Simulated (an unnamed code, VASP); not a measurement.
# NaI in two plane-wave programs, part 2 of 2

Aim: how closely do two programs agree when they are given the same cell, functional and k mesh? The cell is taken from a series of runs on this material, whose earlier steps may have relaxed, scaled, displaced or heated it; both programs get it as it stands.

VASP 6.6.1 and the unnamed code.

So far: The structure; VASP: zone-centre phonons, PBE.

## Step 3: unnamed code: zone-centre phonons, PBE

Level of this step: the unnamed code beside VASP: Kohn-Sham DFT, plane waves, PBE (unnamed code).

The unnamed code runs on its default PAW (the set named soft_2) files.

The same cell, functional and mesh now go to the unnamed code, which takes its cutoff from its data sets.

File input.yaml:

```yaml
crystal:
  lattice:
    - [3.1852101154, 3.1852101154, 0.0]
    - [-3.1852101154, 3.1852101154, 0.0]
    - [0.0, 0.0, 30.2699722]
  atoms:
    - { symbol: I, position: [0.5, 0.5, 0.2096104864] }
    - { symbol: I, position: [0.0, 0.0, 0.3267296164] }
    - { symbol: Na, position: [0.0, 0.0, 0.2212997027] }
    - { symbol: Na, position: [0.5, 0.5, 0.3150404001] }
  periodic: [true, true, false]
kpoints:
  mp_grid: { grid: [4, 4, 1] }
hamiltonian:
  xc: pbe
scf:
  occupations: { method: fixed }
output:
  eigenvalues: true
phonons:
  method: dfpt
  qmesh: [2, 2, 1]
  temperatures: { t_max: 1000, t_step: 50 }
  qpath:
    path: [[0.0, 0.0, 0.0], [0.0, 0.5, 0.0], [0.5, 0.5, 0.0], [0.0, 0.0, 0.0]]
    npoints: 10
  isolated: true
  non_analytic_term:
    high_frequency_dielectric_tensor: [[1.524, 0.0, 0.0], [0.0, 1.524, 0.0], [0.0, 0.0, 1.1639]]
    born_effective_charges:
      - { species: I, tensor: [[-1.2491, 0.0, 0.0], [0.0, -1.2491, 0.0], [0.0, 0.0, -0.3166]] }
      - { species: I, tensor: [[-1.2491, 0.0, 0.0], [0.0, -1.2491, 0.0], [0.0, 0.0, -0.3166]] }
      - { species: Na, tensor: [[1.2491, 0.0, 0.0], [0.0, 1.2491, 0.0], [0.0, 0.0, 0.3166]] }
      - { species: Na, tensor: [[1.2491, 0.0, 0.0], [0.0, 1.2491, 0.0], [0.0, 0.0, 0.3166]] }
    source: "zone-centre run at this cell"
```

Started as:

```sh
$ dft run input.yaml --threads 8 --pin off --max-ram 14336MiB --backend cpu --events-out ev --progress --plain --runs-dir out
```

Numbers of over 12 decimals in the logs are rounded to 6 here.

The log of the run:

```text
Warning: phonons: the dynamical matrix that this run interpolates holds no multipole term above the dipole-dipole one, and a site of this crystal is no centre of inversion, so its interpolated transverse optical and acoustic branches and sound speeds can stay off near Gamma, and the density of states and the thermodynamics with them. What a run solves at a wave vector of phonons.qpoints, Gamma apart, where the deck admits one, is free of this, and under fd what a larger phonons.supercell samples
Warning: crystal.symmetry: narrowed to the stabiliser of the run's FFT grids — unitary ops 16 → 8. A phonons.method: dfpt run fills in the rows of the dynamical matrix that it does not solve by its symmetry operations, which is exact only for operations that map its FFT grids onto themselves: filled in by any other, the frequencies could depend on the order in which like atoms are typed, or, by more than the grids' own error, on where the crystal sits among the grids' points. Excluded: 8 operations. The run can therefore solve more perturbations, solve them on more k-points, or both, and cost more. [rest of the remark cut]
Engine: dft, aarch64-unknown-linux-gnu
Pseudopotentials: kind: paw
Pseudopotential: I, paw, valence charge 17, recommended cutoff 420 eV (normal), I.paw
Pseudopotential: Na, paw, valence charge 9, recommended cutoff 420 eV (normal), Na.paw
Functional definition: PBE
  parameter kappa = 0.804
  parameter beta = 0.066725
  exchange = pbe_x(kappa = kappa, mu = beta*pi^2/3)
  correlation = pbe_c(beta = beta)
Crystal: 4 atoms, lattice volume = 614.212 Å³
Basis set: ecut = 420 eV, 12029 PW (Γ), exchange–correlation on 64×64×432 points (8 copies of the dense FFT grid, shifted against one another)
Bands: 32, of which v1, the nominal top of the filled ones, is band 26 counted from 1 (25 counted from 0)
Symmetry: 16 space group operations
k-points: 6 of 16 (irreducible under 8 space group operations)
Non-local potential: I, projectors of the file, l = 0: 2, l = 1: 2, l = 2: 2, l = 3: 2
Non-local potential: Na, projectors of the file, l = 0: 3, l = 1: 2, l = 2: 1
PAW form: soft (Blöchl's): semilocal exchange-correlation on the pseudo side does not see the compensation charge
PAW one-centre angular grid: I, 590 points (default); XC on 64 Gauss nodes
PAW one-centre angular grid: Na, 110 points (default); XC on 64 Gauss nodes
Initial density: superposition of atomic densities (neutral atoms: chi_scale 0, normalization atom), corrected by the library's trained network
Initial wavefunctions: pseudopotential atomic-orbital guess
Functional: x = pbe(κ = 0.804, μ = 0.219515), c = pbe(β = 0.066725)
SCF iter   1: F=—  HF=-18003.568893 eV  |F-HF|=—  |Δ(HF+E_count)|=         —  Δρ=2.74e-4  dr2=8.22e-4  ethr=1.77e-3  ⟨swp⟩=7.8  Hψ=803  notcnv=0  defer=24
preconditioner: auto → Resta (q_TF=auto, 1.808 Å⁻¹)  ε∞=1.4  [insulator: Δε(μ)=3.928 eV  Ē_g=9.554 eV  n_scr=60 (ndim 8)  ℏωp=6.0 eV  f_vac=0.755  ε∞_Penn≈1.4  vacuum switching on, ρ_ref=6.6e-3 e/Å³]
SCF iter   2: F=—  HF=-18003.569532 eV  |F-HF|=—  |Δ(HF+E_count)|=   6.39e-4  Δρ=1.75e-4  dr2=4.57e-4  ethr=1.58e-6  ⟨swp⟩=4.8  Hψ=515  notcnv=0  defer=24
SCF iter   3: F=—  HF=-18003.570747 eV  |F-HF|=—  |Δ(HF+E_count)|=   1.22e-3  Δρ=2.26e-4  dr2=1.30e-3  ethr=8.78e-7  ⟨swp⟩=4.3  Hψ=395  notcnv=0  defer=24  recentre
SCF iter   4: F=—  HF=-18003.570410 eV  |F-HF|=—  |Δ(HF+E_count)|=   3.37e-4  Δρ=7.31e-5  dr2=1.27e-4  ethr=8.78e-7  ⟨swp⟩=3.7  Hψ=362  notcnv=0  defer=24
SCF iter   5: F=—  HF=-18003.570376 eV  |F-HF|=—  |Δ(HF+E_count)|=   3.43e-5  Δρ=2.28e-5  dr2=1.07e-5  ethr=2.43e-7  ⟨swp⟩=2.0  Hψ=221  notcnv=0  defer=24
SCF iter   6: F=—  HF=-18003.570381 eV  |F-HF|=—  |Δ(HF+E_count)|=   5.13e-6  Δρ=3.81e-6  dr2=2.39e-7  ethr=2.06e-8  ⟨swp⟩=3.0  Hψ=266  notcnv=0  defer=24
SCF iter   7: F=—  HF=-18003.570463 eV  |F-HF|=—  |Δ(HF+E_count)|=   8.17e-5  Δρ=6.72e-7  dr2=5.05e-9  ethr=4.60e-10  ⟨swp⟩=3.7  Hψ=407  notcnv=0  defer=24
SCF iter   8: F=—  HF=-18003.570463 eV  |F-HF|=—  |Δ(HF+E_count)|=   2.56e-8  Δρ=3.13e-7  dr2=2.12e-9  ethr=9.72e-12  ⟨swp⟩=3.3  Hψ=367  notcnv=0  defer=24
SCF iter   9: F=—  HF=-18003.570463 eV  |F-HF|=—  |Δ(HF+E_count)|=   5.02e-9  Δρ=4.20e-8  dr2=3.38e-11  ethr=4.09e-12  ⟨swp⟩=2.2  Hψ=223  notcnv=0  defer=24
SCF iter  10: F=-18003.570463 eV  HF=-18003.570463 eV  |F-HF|=5.09e-11  |Δ(HF+E_count)|=  5.46e-10  Δρ=7.23e-9  dr2=2.58e-13  ethr=1.00e-12  ⟨swp⟩=28.0  Hψ=1749  notcnv=0
SCF 1 converged in 10 iterations: F = -18003.570463 eV  dr2 = 2.58e-13
  greatest PAW one-centre occupation: 0.999 electrons in one spin orbital (limit 2), on the Na atom at site 3 (counted from 0), in its partial waves of l = 0
NSCF: frozen V_eff on 6 k-points
NSCF: frozen V_eff on 6 k-points
DFPT response loops at q = (0, 0, 0) (fractional): preconditioner auto → none (the input reference at scf.mixing.eps_inf says where Resta's filter doesn't serve); β = 0.50; Anderson in place of MSR1
NSCF: frozen V_eff on 18 k-points
DFPT response loops at q = (0, -0.5, 0) (fractional): mixed as the last ones told, above
NSCF: frozen V_eff on 12 k-points
DFPT response loops at q = (-0.5, -0.5, 0) (fractional): mixed as the last ones told, above
SCF converged after 10 iterations
Free energy (F): -18003.570463 eV
Harris-Foulkes:  -18003.570463 eV  (|F-HF|=5.09e-11)
Internal energy: -18003.570463 eV  (E = F + TS)
E sigma→0 (E₀):  -18003.570463 eV
Fermi energy:    -6.185375 eV
--- Per-component energies (eV) ---
  E_band       = -1700.558710
  E_kinetic    = 619.013958
  E_local      = -74138.761368  (includes V_loc(G=0)·N_el)
  E_nonlocal   = 49.898686
  E_hartree    = 36521.452149
  E_xc         = -334.175586
  E_vxc        = -357.465401  (∫ρ·V_xc dr)
  E_paw        = -10160.693221  (= ΣΔE_a)
  E_vpaw       = -916.148775  (= ΣTr[D̂ρ^β])
  E_aug_tail   = -0.000083  (compensation charges beyond the density's cutoff)
  E_ewald      = 29439.695002
  E_smearing   = -0.000000  (= −TS)
  E_closure    = -0.000000  (closes the sum)
  Σ components = -18003.570463   (vs F -18003.570463, Δ=0.00e0)
--- Band table (eV; the first three rows and the last of 6) ---
  k-point 0: bands = [... 22 lower, -6.4811, -6.4811, -6.2095, -6.2095, -2.2662, -1.4715 (-1.4714°), -0.3759 (-0.3823°), -0.1070 (-0.1368°), ... 2 higher]
  k-point 1: bands = [... 22 lower, -6.8299, -6.3940, -6.3839, -6.1854, -1.3187 (-1.3187°), -0.9506 (-0.9507°), 0.0299 (0.0268°), 0.1992 (0.1897°), ... 2 higher]
  k-point 2: bands = [... 22 lower, -6.6178, -6.6178, -6.2214, -6.2214, -0.6312, -0.6312, 0.3887, 0.3887, ... 2 higher]
  k-point 5: bands = [... 22 lower, -7.1992, -7.1992, -6.5718, -6.5718, -1.2878, -1.2878, 0.0360, 0.0360, ... 2 higher]
  ° read free of the cell's end (the report's vacuum.weakly_bound_levels)
--- Phonons (Γ-DFPT): 8 representative perturbations + reference (Σ response iterations 67) ---
  ASR residual: 6.114e-4 → 0.000e0 eV/Å²; symmetrization residual: 1.158e-5 eV/Å²
  The last average, over the group as it would stand without the narrowing to the FFT grids, took up to 6.049e-5 eV/Å² of the zone centre's force constants
  ASR residual per site (eV/Å²): 2.23e-4 5.92e-5 1.90e-4 6.11e-4
  Γ frequencies (cm⁻¹): 0.00 0.00 0.00 33.12 33.12 55.99 108.86 118.81 118.81 122.40 122.40 143.54
--- Phonons (arbitrary-q DFPT): 3 irreducible q on the 2×2×1 mesh ---
  q = [0.0000, 0.0000, 0.0000] (star 1, of the zone-centre solve; hermiticity 1.51e-5, symmetrization 6.54e-12, taken by the last average 3.95e-5): -0.00 -0.00 0.00 33.12 33.12 55.99 108.86 118.81 118.81 122.40 122.40 143.54
  q = [0.0000, -0.5000, 0.0000] (star 2, 8 solved perturbations in 76 linear systems a pass and spin channel, the states on 9 of 16 k-point pairs; hermiticity 7.10e-6, symmetrization 1.81e-10, taken by the last average 3.18e-5): 35.38 35.38 45.80 45.80 75.68 75.68 102.18 102.18 115.16 115.16 166.59 166.59
  q = [-0.5000, -0.5000, 0.0000] (star 1, 8 solved perturbations in 52 linear systems a pass and spin channel, the states on 6 of 16 k-point pairs; hermiticity 3.09e-6, symmetrization 4.50e-10, taken by the last average 2.60e-5): 31.32 31.32 44.86 44.86 60.16 60.16 104.72 104.72 123.57 123.57 129.48 129.48
  sum rule: each row above includes the acoustic sum rule's correction from the zone centre's row sums; it moved no ω² by more than (2.69 cm⁻¹)²
  mesh force constants: q→R imaginary residual 5.47e-18; ASR residual 6.114e-4 → 0.000e0 eV/Å²; symmetrization residual 4.441e-16 eV/Å²
  interpolated dispersion: 31 rows × 12 modes
  density of states and harmonic sums: on the 14×14×1 q-mesh, interpolated from the force constants of a 2×2×1 supercell (with the dipole–dipole term of supplied tensors)
  largest difference from the sums on the solved wave vectors: F 2.09e-1 eV, S 2.71e-4 and C_V 6.15e-5 eV/K
  zero-point energy: 0.063646 eV/cell   skipped modes (ω ≤ 0): 4, of them read as no rigid motion or as one in doubt: 1 (2.041e-2 modes/cell left out, lowest -0.80 cm⁻¹)   left out of the sums: 2.98e-3 of the cell's modes: C_V's classical limit lies that fraction below 3 k_B per atom; for a crystal, a wire or a layer, F and S can be off by more, and a phonons.interpolated_qmesh denser along its periods is the remedy for the sampling
```

Wall time 1.8 min (8 threads of Arm Neoverse V1, shared host); peak memory 4.1 GiB.

The column dr2 measures how far the density is from self-consistency, as an energy; F and HF (Harris–Foulkes) agree once it is small.

## Step 4: Comparison

Known differences besides the potentials themselves: fixed occupations in the unnamed code, narrow Gaussian smearing in VASP; the unnamed code cuts the interaction across the vacuum, VASP repeats the sheet with a dipole correction (LDIPOL); VASP's run holds the zone centre alone; the data sets hold 52 valence electrons in the unnamed code (on its default PAW (the set named soft_2) files) and 28 in VASP; the cutoff is 420 eV in the unnamed code and 500 eV in VASP. Total energies have different zeros and are not compared.

The two programs side by side:

| quantity | unnamed code | VASP | difference |
| --- | --- | --- | --- |
| frequency 1 of the sorted lists (cm⁻¹) | 0.0 | -384.7 | +384.7 |

That frequency is where the two lists differ most. Here are all the zone-centre modes by rising frequency (cm⁻¹; imaginary ones negative). Three are rigid translations and should lie at zero:

| program | modes |
| --- | --- |
| unnamed code | 0.0, 0.0, 0.0, 33.1, 33.1, 56.0, 108.9, 118.8, 118.8, 122.4, 122.4, 143.5 |
| VASP | -384.7, -1.3, -1.3, 30.5, 30.5, 56.0, 107.8, 116.5, 116.5, 118.2, 118.2, 182.6 |

Not compared: the zone-centre modes one by one (VASP has an acoustic mode far from zero). Where the cell holds vacuum, a pressure given here is an average over it and none of the material.

## Step 5: Results

```
difference in frequency 1 of the sorted lists (zone-centre phonons, PBE) : 385 cm⁻¹
```

**Reading.** The difference in frequency 1 of the sorted lists is 385 cm⁻¹ (zone-centre phonons, PBE). The data sets hold unlike numbers of valence electrons (52 in the unnamed code and 28 in VASP), so part of the differences may come from the potentials. What causes the difference of the zone-centre phonons, PBE pair stays open here. How closely two codes agree says nothing of how well the functional describes the real material.

## Going back: the dipole correction in a response run

The run discussed here is from an earlier part, so its input isn't shown above.

The input of VASP's phonon run of NaI at PBE combines linear response (IBRION = 8) with the dipole correction (LDIPOL). VASP doesn't warn of that, but in this version the combination can spoil the modes that move atoms along the normal. The modes show it: a free slab can be moved in any direction at no cost, so three of them must be zero, yet only two lie within 10 cm⁻¹ of zero.

The rerun leaves the dipole correction out. Changes to INCAR:

```diff
-LDIPOL = .TRUE.
-IDIPOL = 3
-DIPOL = 0.5 0.5 0.268
-LVHAR = .TRUE.
```

The runs side by side:

| run | LDIPOL |
| --- | --- |
| first run | on |
| rerun | off |
| finite displacements | on |

The modes in cm⁻¹, with imaginary ones negative and each column sorted, so that a row need not be the same vibration throughout:

| no. | first run | rerun | finite displacements | unnamed code, unchanged |
| --- | --- | --- | --- | --- |
| 1 | -384.7 | -1.3 | -0.7 | 0.0 |
| 2 | -1.3 | -1.3 | -0.7 | 0.0 |
| 3 | -1.3 | -0.3 | -0.3 | 0.0 |
| 4 | 30.5 | 30.5 | 31.5 | 33.1 |
| 5 | 30.5 | 30.5 | 31.5 | 33.1 |
| 6 | 56.0 | 56.0 | 56.0 | 56.0 |
| 7 | 107.8 | 107.8 | 107.8 | 108.9 |
| 8 | 116.5 | 116.5 | 117.8 | 118.8 |
| 9 | 116.5 | 116.5 | 117.8 | 118.8 |
| 10 | 118.2 | 118.2 | 120.3 | 122.4 |
| 11 | 118.2 | 118.2 | 120.3 | 122.4 |
| 12 | 182.6 | 139.5 | 143.2 | 143.5 |

Finite displacements (IBRION = 6) are an independent check, and do work with the dipole correction. Row by row, the rerun and that check differ by at most 3.8 cm⁻¹. Differences are taken before rounding. The first run was on 2 MPI ranks of Intel Xeon Platinum 8559C (Emerald Rapids), shared host. The new runs used another build of VASP 6.6.1, on 4 MPI ranks of AMD EPYC (Zen 4) in a virtual machine, shared host.

Row by row, the first run and the rerun differ most at no. 1 (-384.7 against -1.3 cm⁻¹) and no. 12 (182.6 against 139.5 cm⁻¹). Row by row, the rerun and the unnamed code differ by at most 4.3 cm⁻¹. These values supersede the first ones. Other numbers and conclusions above still rest on the first settings, and may be off too.

[Lines on the potential files, build, host, timing and source positions are cut from VASP's logs without a mark.]

[Logs are printed without paths, hosts, clocks, repeated set-up lines and the standing remarks that a program may print on its own settings, such as how far it seeks lower states.]

[Hosts, paths, dates, database ids (printed as entryN), source tags and the programs' standing remarks are cut or masked in the printed files.]

[VASP runs that did not converge can be left out without a line of their own.]
